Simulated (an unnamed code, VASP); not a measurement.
# Cross-check of SnO2 between VASP and the unnamed code, part 2 of 3

Aim: how closely do two programs agree when they are given the same cell, functional and k mesh? The cell is taken from a series of runs on this material, whose earlier steps may have relaxed, scaled, displaced or heated it; both programs get it as it stands.

VASP 6.6.1 and the unnamed code.

So far: The starting structure; VASP: zone-centre phonons, PBE, pair 1.

**3. The unnamed code: zone-centre phonons, PBE, pair 1**

Level of this step: the unnamed code beside VASP: Kohn-Sham DFT, plane waves, PBE (unnamed code).

The unnamed code runs on its PAW soft_1 files.

The same cell, functional and mesh now go to the unnamed code, which takes its cutoff from its data sets.

The input, input.yaml:

```yaml
crystal:
  lattice:
    - [3.1950042412, 0.0, 0.0]
    - [-1.5975021206, 2.766954838, 0.0]
    - [0.0, 0.0, 28.308]
  atoms:
    - { symbol: Sn, position: [0.0, 0.0, 0.3532570298] }
    - { symbol: O, position: [0.3333333333, 0.6666666667, 0.3895014421] }
    - { symbol: O, position: [0.6666666667, 0.3333333333, 0.3170126175] }
  periodic: [true, true, false]
kpoints:
  mp_grid: { grid: [9, 9, 1] }
hamiltonian:
  xc: pbe
  pseudopotentials: { kind: paw, paw: { folder: soft_1 } }
scf:
  occupations: { method: fixed }
output:
  eigenvalues: true
phonons:
  method: dfpt
```

Command:

```
dft run input.yaml --threads 4 --pin off --max-ram 16384MiB --backend cpu --events-out ev --progress --plain --runs-dir out
```

Numbers of over 12 decimals in the logs are rounded to 6 here.

Output:

```text
Warning: crystal.symmetry: narrowed to the stabiliser of the run's FFT grids — unitary ops 12 → 6. A phonons.method: dfpt run fills in the rows of the dynamical matrix that it does not solve by its symmetry operations, which is exact only for operations that map its FFT grids onto themselves: filled in by any other, the frequencies could depend on the order in which like atoms are typed, or, by more than the grids' own error, on where the crystal sits among the grids' points. Excluded: 6 operations. The run can therefore solve more perturbations, solve them on more k-points, or both, and cost more. [rest of the remark cut]
Engine: dft, aarch64-unknown-linux-gnu
Pseudopotentials: kind: paw
Pseudopotential: Sn, paw, valence charge 14, recommended cutoff 420 eV (normal), soft_1/Sn.paw
Pseudopotential: O, paw, valence charge 6, recommended cutoff 420 eV (normal), soft_1/O.paw
Functional definition: PBE
  parameter kappa = 0.804
  parameter beta = 0.066725
  exchange = pbe_x(kappa = kappa, mu = beta*pi^2/3)
  correlation = pbe_c(beta = beta)
Crystal: 3 atoms, lattice volume = 250.255 Å³
Basis set: ecut = 420 eV, 4931 PW (Γ), exchange–correlation on 48×48×384 points (8 copies of the dense FFT grid, shifted against one another)
Bands: 17, of which v1, the nominal top of the filled ones, is band 13 counted from 1 (12 counted from 0)
Symmetry: 12 space group operations
k-points: 25 of 81 (irreducible under 2 space group operations, time reversal used)
Non-local potential: Sn, projectors of the file, l = 0: 2, l = 1: 2, l = 2: 2, l = 3: 1
Non-local potential: O, projectors of the file, l = 0: 2, l = 1: 2, l = 2: 1
PAW form: soft (Blöchl's): semilocal exchange-correlation on the pseudo side does not see the compensation charge
PAW one-centre angular grid: Sn, 590 points (default); XC on 64 Gauss nodes
PAW one-centre angular grid: O, 110 points (default); XC on 64 Gauss nodes
Initial density: superposition of atomic densities (neutral atoms: chi_scale 0, normalization atom)
Initial wavefunctions: pseudopotential atomic-orbital guess
Functional: x = pbe(κ = 0.804, μ = 0.219515), c = pbe(β = 0.066725)
SCF iter   1: F=—  HF=-7161.523273 eV  |F-HF|=—  |Δ(HF+E_count)|=         —  Δρ=6.30e-2  dr2=1.05e1  ethr=3.10e-3  ⟨swp⟩=7.2  Hψ=2596  notcnv=0  defer=44
preconditioner: auto → none  [insulator: Δε(μ)=4.488 eV  Ē_g=19.376 eV  n_scr=16 (ndim 8)  ℏωp=12.0 eV  f_vac=0.805  ε∞_Penn≈1.4]
SCF iter   2: F=—  HF=-7159.485323 eV  |F-HF|=—  |Δ(HF+E_count)|=    2.04e0  Δρ=4.50e-2  dr2=3.16e0  ethr=3.10e-3  ⟨swp⟩=5.6  Hψ=1652  notcnv=0  defer=48
SCF iter   3: F=—  HF=-7158.612863 eV  |F-HF|=—  |Δ(HF+E_count)|=   8.72e-1  Δρ=9.87e-3  dr2=1.13e-1  ethr=3.10e-3  ⟨swp⟩=4.9  Hψ=1352  notcnv=0  defer=45
SCF iter   4: F=—  HF=-7158.605820 eV  |F-HF|=—  |Δ(HF+E_count)|=   7.04e-3  Δρ=1.13e-3  dr2=2.94e-3  ethr=4.36e-4  ⟨swp⟩=3.4  Hψ=912  notcnv=0  defer=50
SCF iter   5: F=—  HF=-7158.604675 eV  |F-HF|=—  |Δ(HF+E_count)|=   1.14e-3  Δρ=3.91e-4  dr2=1.55e-4  ethr=1.13e-5  ⟨swp⟩=4.2  Hψ=1085  notcnv=0  defer=50
SCF iter   6: F=—  HF=-7158.604640 eV  |F-HF|=—  |Δ(HF+E_count)|=   3.57e-5  Δρ=1.94e-4  dr2=4.26e-5  ethr=5.94e-7  ⟨swp⟩=3.1  Hψ=1023  notcnv=0  defer=50
SCF iter   7: F=—  HF=-7158.604631 eV  |F-HF|=—  |Δ(HF+E_count)|=   8.54e-6  Δρ=4.52e-5  dr2=2.52e-6  ethr=1.64e-7  ⟨swp⟩=2.7  Hψ=886  notcnv=0  defer=50
SCF iter   8: F=—  HF=-7158.604631 eV  |F-HF|=—  |Δ(HF+E_count)|=   6.02e-7  Δρ=7.05e-6  dr2=6.41e-8  ethr=9.70e-9  ⟨swp⟩=2.4  Hψ=743  notcnv=0  defer=50
SCF iter   9: F=—  HF=-7158.604631 eV  |F-HF|=—  |Δ(HF+E_count)|=   4.82e-9  Δρ=6.41e-7  dr2=4.65e-10  ethr=2.46e-10  ⟨swp⟩=3.3  Hψ=1013  notcnv=0  defer=50
SCF iter  10: F=-7158.604631 eV  HF=-7158.604631 eV  |F-HF|=1.91e-11  |Δ(HF+E_count)|=  4.55e-10  Δρ=7.79e-8  dr2=7.83e-12  ethr=1.00e-12  ⟨swp⟩=25.8  Hψ=5492  notcnv=0
SCF 1 converged in 10 iterations: F = -7158.604631 eV  dr2 = 7.83e-12
  greatest PAW one-centre occupation: 0.996 electrons in one spin orbital (limit 2), on the Sn atom at site 0 (counted from 0), in its partial waves of l = 2
DFPT response loops at Γ: preconditioner auto → none (the input reference at scf.mixing.eps_inf says where Resta's filter doesn't serve); β = 0.50; Broyden in place of MSR1
SCF converged after 10 iterations
Free energy (F): -7158.604631 eV
Harris-Foulkes:  -7158.604631 eV  (|F-HF|=1.91e-11)
Internal energy: -7158.604631 eV  (E = F + TS)
E sigma→0 (E₀):  -7158.604631 eV
Fermi energy:    -8.423354 eV
--- Per-component energies (eV) ---
  E_band       = -505.888659
  E_kinetic    = 506.405470
  E_local      = -43759.572275  (includes V_loc(G=0)·N_el)
  E_nonlocal   = 249.846202
  E_hartree    = 21587.162254
  E_xc         = -267.916377
  E_vxc        = -261.830334  (∫ρ·V_xc dr)
  E_paw        = -4698.507383  (= ΣΔE_a)
  E_vpaw       = -415.064257  (= ΣTr[D̂ρ^β])
  E_aug_tail   = 0.001833  (compensation charges beyond the density's cutoff)
  E_ewald      = 19223.975646
  E_smearing   = -0.000000  (= −TS)
  E_closure    = 0.000000  (closes the sum)
  Σ components = -7158.604631   (vs F -7158.604631, Δ=0.00e0)
--- Band table (eV; the first three rows and the last of 25) ---
  k-point 0: bands = [... 9 lower, -9.5271, -9.0565, -9.0565, -8.9768, -5.6288, -2.5329, -0.2141, -0.2135]
  k-point 1: bands = [... 9 lower, -9.8197, -9.3972, -8.9411, -8.7236, -5.0449, -2.0833, -0.0267, 0.0370]
  k-point 2: bands = [... 9 lower, -10.3581, -9.6573, -8.8312, -8.6061, -3.9229, -1.2588, 0.4139, 0.7889]
  k-point 24: bands = [... 9 lower, -11.2874, -10.0328, -8.9669, -8.4234, -2.5608, 0.4412, 0.6727, 2.5083]
--- Phonons (Γ-DFPT): 6 representative perturbations + reference, on 25 of 81 k-points (Σ response iterations 26) ---
  ASR residual: 9.318e-5 → 0.000e0 eV/Å²; symmetrization residual: 1.430e-5 eV/Å²
  The last average, over the group as it would stand without the narrowing to the FFT grids, took up to 1.780e-7 eV/Å² of the zone centre's force constants
  ASR residual per site (eV/Å²): 4.66e-5 9.26e-5 9.32e-5
  Γ frequencies (cm⁻¹): 0.00 0.00 0.00 391.83 391.83 432.37 432.37 483.10 537.64
  non-analytic LO–TO correction: not included (Born effective charges unavailable; polar crystals: no LO–TO splitting at Γ)
```

The job ended after 17 s (4 threads of Arm Neoverse V2, shared host; peak memory 0.79 GiB).

The column dr2 measures how far the density is from self-consistency, as an energy; F and HF (Harris–Foulkes) agree once it is small.

**4. Side by side**

Known differences besides the potentials themselves: fixed occupations in the unnamed code, narrow Gaussian smearing in VASP; the unnamed code cuts the interaction across the vacuum, VASP repeats the sheet with a dipole correction (LDIPOL); the cutoff is 420 eV in the unnamed code and 600 eV in VASP. Total energies have different zeros and are not compared.

Both answers:

| quantity | unnamed code | VASP | difference |
| --- | --- | --- | --- |
| frequency 1 of the sorted lists (cm⁻¹) | 0.0 | -43.6 | +43.6 |

That frequency is where the two lists differ most. Here are all the zone-centre modes by rising frequency (cm⁻¹; imaginary ones negative). Three are rigid translations and should lie at zero:

| program | modes |
| --- | --- |
| unnamed code | 0.0, 0.0, 0.0, 391.8, 391.8, 432.4, 432.4, 483.1, 537.6 |
| VASP | -43.6, -0.2, -0.2, 397.1, 397.1, 436.3, 436.3, 485.8, 569.0 |

Not compared: the zone-centre modes one by one (VASP has an acoustic mode far from zero). Where the cell holds vacuum, a pressure given here is an average over it and none of the material.

**5. The unnamed code: zone-centre phonons, PBE, pair 2**

Second derivatives magnify differences that forces hide, and they need a tight electronic threshold.

The cell is taken from a series of runs on this material, whose earlier steps may have relaxed, scaled, displaced or heated it; both programs get it as it stands.

input.yaml, the sections that differ from step 3:

```yaml
crystal:
  lattice:
    - [3.1627314711, 0.0, 0.0]
    - [-1.5813657355, 2.7949038768, 0.0]
    - [0.0, 0.0, 28.308]
  atoms:
    - { symbol: Sn, position: [0.0, 0.0, 0.3532570298] }
    - { symbol: O, position: [0.3330668555, 0.6661337111, 0.3895096912] }
    - { symbol: O, position: [0.6669331445, 0.3338662889, 0.3170043684] }
  periodic: [true, true, false]
# kpoints, hamiltonian, scf, output, phonons: as in step 3
```

Output:

```text
[...]
Crystal: 3 atoms, lattice volume = 250.229 Å³
Basis set: ecut = 420 eV, 4927 PW (Γ), exchange–correlation on 48×48×384 points (8 copies of the dense FFT grid, shifted against one another)
Bands: 17, of which v1, the nominal top of the filled ones, is band 13 counted from 1 (12 counted from 0)
Symmetry: 4 space group operations
[...]
k-point 2: bands = [... 9 lower, -10.2919, -9.6689, -8.7878, -8.6099, -3.9316, -1.2133, 0.3837, 0.7719]
  k-point 24: bands = [... 9 lower, -11.3171, -10.0051, -8.9638, -8.4362, -2.5865, 0.3994, 0.5874, 2.5470]
[...]
ASR residual: 9.242e-5 → 0.000e0 eV/Å²; symmetrization residual: 7.551e-6 eV/Å²
[...]
ASR residual per site (eV/Å²): 9.24e-5 3.15e-5 2.89e-5
  Γ frequencies (cm⁻¹): 0.00 0.00 0.00 380.62 401.75 427.03 437.18 483.42 538.45
[...]
[key lines of the parts left out:]
SCF converged after 10 iterations
Free energy (F): -7158.599146 eV
Fermi energy:    -8.416832 eV
```

Run time: 28 s. Hardware: 4 threads of Arm Neoverse V2, shared host; peak memory 0.79 GiB.

**6. VASP: zone-centre phonons, PBE, pair 2**

The same cell, functional and mesh now go to VASP, with its own data sets.

The input, INCAR:

```
SYSTEM = SnO2
PREC = Accurate
ENCUT = 600
EDIFF = 1E-08
NELM = 120
ISMEAR = 0
SIGMA = 0.01
LREAL = .FALSE.
ALGO = Normal
GGA = PE
NBANDS = 19
LORBIT = 11
LWAVE = .FALSE.
LCHARG = .FALSE.
ISIF = 2
LDIPOL = .TRUE.
IDIPOL = 3
DIPOL = 0.5 0.5 0.353
LVHAR = .TRUE.
IBRION = 8
LASPH = .TRUE.
GGA_COMPAT = .FALSE.
EFERMI = MIDGAP
NELMDL = -8
KPAR = 2
```

The input, POSCAR:

```
SnO2
1.0
    3.1627314711      0.0000000000      0.0000000000
   -1.5813657355      2.7949038768      0.0000000000
    0.0000000000      0.0000000000     28.3080000000
Sn O
1 2
Direct
    0.0000000000      0.0000000000      0.3532570298
    0.3330668555      0.6661337111      0.3895096912
    0.6669331445      0.3338662889      0.3170043684
```

The input, KPOINTS:

```
Automatic mesh
0
Gamma
9 9 1
0 0 0
```

Potentials, in the order of the species: Sn_d and O (PBE family, release 64).

Command:

```
mpirun -np 2 vasp_std
```

Output:

```text
[... set-up lines as in an earlier step ...]
 entering main loop
       N       E                     dE             d eps       ncg     rms          rms(c)
DAV:   1     0.262891488979E+03    0.26289E+03   -0.12218E+04  1022   0.124E+03
DAV:   2     0.195678186912E+02   -0.24332E+03   -0.23351E+03  1309   0.287E+02
DAV:   3    -0.200093354244E+02   -0.39577E+02   -0.39129E+02  1203   0.139E+02
DAV:   4    -0.211229313209E+02   -0.11136E+01   -0.11128E+01  1325   0.281E+01
[...]
DAV:  25    -0.181685021762E+02   -0.10467E-06   -0.59186E-10  1039   0.156E-04    0.152E-05
DAV:  26    -0.181685022020E+02   -0.25822E-07    0.22646E-11  1078   0.821E-05    0.120E-05
DAV:  27    -0.181685022086E+02   -0.66370E-08    0.93771E-11   941   0.715E-05
   1 F= -.18168502E+02 E0= -.18168502E+02  d E =0.000000E+00
 Linear response reoptimize wavefunctions to high precision
DAV:   1    -0.181685022147E+02   -0.60554E-08    0.10905E-10   945   0.469E-05
DAV:   2    -0.181685022147E+02   -0.65484E-10    0.12484E-10  1031   0.166E-05
 Linear response DOF=           6
 Linear response progress:
[...]
RMM:  11    -0.359253437255E+00    0.20407E-07    0.11303E-07  2008   0.150E-04    0.630E-06
RMM:  12    -0.359253562920E+00   -0.12567E-06   -0.35980E-08  2020   0.910E-05    0.344E-06
RMM:  13    -0.359253553940E+00    0.89802E-08    0.75678E-08  1992   0.742E-05    0.206E-06
 first order change of Fermi-energy  -0.75985E-01
 force on displaced ion       2 direction 2 :  -0.000  -8.927   0.362
 Linear response progress:
  Degree of freedom:   6/  6
       N       E                     dE             d eps       ncg     rms          rms(c)
RMM:   1    -0.409635152811E+00   -0.40964E+00    0.22953E-01  2169   0.439E+00
RMM:   2    -0.387728764253E+00    0.21906E-01   -0.21018E-02  1842   0.111E+00    0.263E-01
RMM:   3    -0.388189444213E+00   -0.46068E-03   -0.65655E-03  1761   0.471E-01    0.142E-01
RMM:   4    -0.388202939085E+00   -0.13495E-04   -0.77343E-04  1796   0.194E-01    0.531E-02
[...]
RMM:  22    -0.388990506559E+00   -0.37822E-07   -0.33871E-08  1993   0.651E-05    0.280E-07
RMM:  23    -0.388990528283E+00   -0.21724E-07   -0.55716E-10  1946   0.631E-05    0.164E-07
RMM:  24    -0.388990531706E+00   -0.34226E-08   -0.51626E-08  1854   0.625E-05    0.932E-08
 first order change of Fermi-energy  -0.17531E+01
 force on displaced ion       2 direction 3 :   0.000   0.371 -15.002
 Linear response finished
```

Parts of OUTCAR (step 6):

```text
  Total        1.6783410      0.5872081      0.0323992      0.0000000     -0.0075815     -0.0000000
  in kB       10.7461378      3.7597953      0.2074470      0.0000000     -0.0485428     -0.0000000
  external PRESSURE =       4.9044600 kB  Pullay stress =       0.0000000 kB

 POSITION                                       TOTAL-FORCE (eV/Angst)
 -----------------------------------------------------------------------------------
      0.00000      0.00000     10.00000         0.000000      0.000000      0.000000
     -0.00000      1.86178     11.02624        -0.000000     -0.003821      0.057819
      1.58137      0.93312      8.97376         0.000000      0.003821     -0.057819
 -----------------------------------------------------------------------------------
    total drift:                                0.000000     -0.000001      0.000076

[... 2 further parts left out ...]
```

**7. Differences**

Compared:

| quantity | unnamed code | VASP | difference |
| --- | --- | --- | --- |
| frequency 1 of the sorted lists (cm⁻¹) | 0.0 | -43.6 | +43.6 |

That frequency is where the two lists differ most. Here are all the zone-centre modes by rising frequency (cm⁻¹; imaginary ones negative). Three are rigid translations and should lie at zero:

| program | modes |
| --- | --- |
| unnamed code | 0.0, 0.0, 0.0, 380.6, 401.8, 427.0, 437.2, 483.4, 538.5 |
| VASP | -43.6, -0.3, -0.1, 385.9, 406.9, 430.5, 440.8, 486.2, 569.6 |

Not compared: the zone-centre modes one by one (VASP has an acoustic mode far from zero). Where the cell holds vacuum, a pressure given here is an average over it and none of the material.

**Correction: the dipole correction in a response run**

The input of VASP's phonon run in step 6 combines linear response (IBRION = 8) with the dipole correction (LDIPOL). VASP doesn't warn of that, but in this version the combination can spoil the modes that move atoms along the normal. The modes show it: a free slab can be moved in any direction at no cost, so three of them must be zero, yet only two lie within 10 cm⁻¹ of zero.

The rerun leaves the dipole correction out. Changes to INCAR:

```diff
-LDIPOL = .TRUE.
-IDIPOL = 3
-DIPOL = 0.5 0.5 0.353
-LVHAR = .TRUE.
-KPAR = 2
+KPAR = 8
```

KPAR shares the k points among the ranks. The runs of the test:

| run | LDIPOL |
| --- | --- |
| first run | on |
| rerun | off |
| finite displacements | on |

The modes in cm⁻¹, with imaginary ones negative and each column sorted, so that a row need not be the same vibration throughout:

| no. | first run | rerun | finite displacements | unnamed code, unchanged |
| --- | --- | --- | --- | --- |
| 1 | -43.6 | -0.3 | -0.1 | 0.0 |
| 2 | -0.3 | -0.1 | -0.1 | 0.0 |
| 3 | -0.1 | -0.1 | 0.0 | 0.0 |
| 4 | 385.9 | 385.7 | 385.8 | 380.6 |
| 5 | 406.9 | 406.9 | 406.8 | 401.8 |
| 6 | 430.5 | 430.5 | 430.3 | 427.0 |
| 7 | 440.8 | 440.7 | 440.5 | 437.2 |
| 8 | 486.2 | 484.3 | 484.0 | 483.4 |
| 9 | 569.6 | 536.4 | 540.6 | 538.5 |

Finite displacements (IBRION = 6) are an independent check, and do work with the dipole correction. Row by row, the rerun and that check differ by at most 4.3 cm⁻¹. Differences are taken before rounding. The first run was on 2 MPI ranks of Intel Xeon Platinum 8259CL at 2.50GHz (Skylake/Cascade Lake), shared host. The new runs used another build of VASP 6.6.1, on 8 MPI ranks of AMD EPYC (Zen 4) in a virtual machine, shared host.

Other runs of this study shared this setting, and were rerun too (modes are numbered from the lowest):

| run | quantity | first | rerun |
| --- | --- | --- | --- |
| PBE phonon run, first cell vector 3.195 Å | mode 1 (cm⁻¹) | -43.6 | -0.2 |
|  | mode 9 (cm⁻¹) | 569.0 | 535.6 |

Row by row, the first run and the rerun differ most at no. 1 (-43.6 against -0.3 cm⁻¹) and no. 9 (569.6 against 536.4 cm⁻¹). Row by row, the rerun and the unnamed code differ by at most 5.2 cm⁻¹. These values supersede the first ones. Other numbers and conclusions above still rest on the first settings, and may be off too.

(Continued in part 3 of 3.)

[Lines on the potential files, build, host, timing and source positions are cut from VASP's logs without a mark.]

[Logs are printed without paths, hosts, clocks, repeated set-up lines and the standing remarks that a program may print on its own settings, such as how far it seeks lower states.]

[Hosts, paths, dates, database ids (printed as entryN), source tags and the programs' standing remarks are cut or masked in the printed files.]

[VASP runs that did not converge can be left out without a line of their own.]
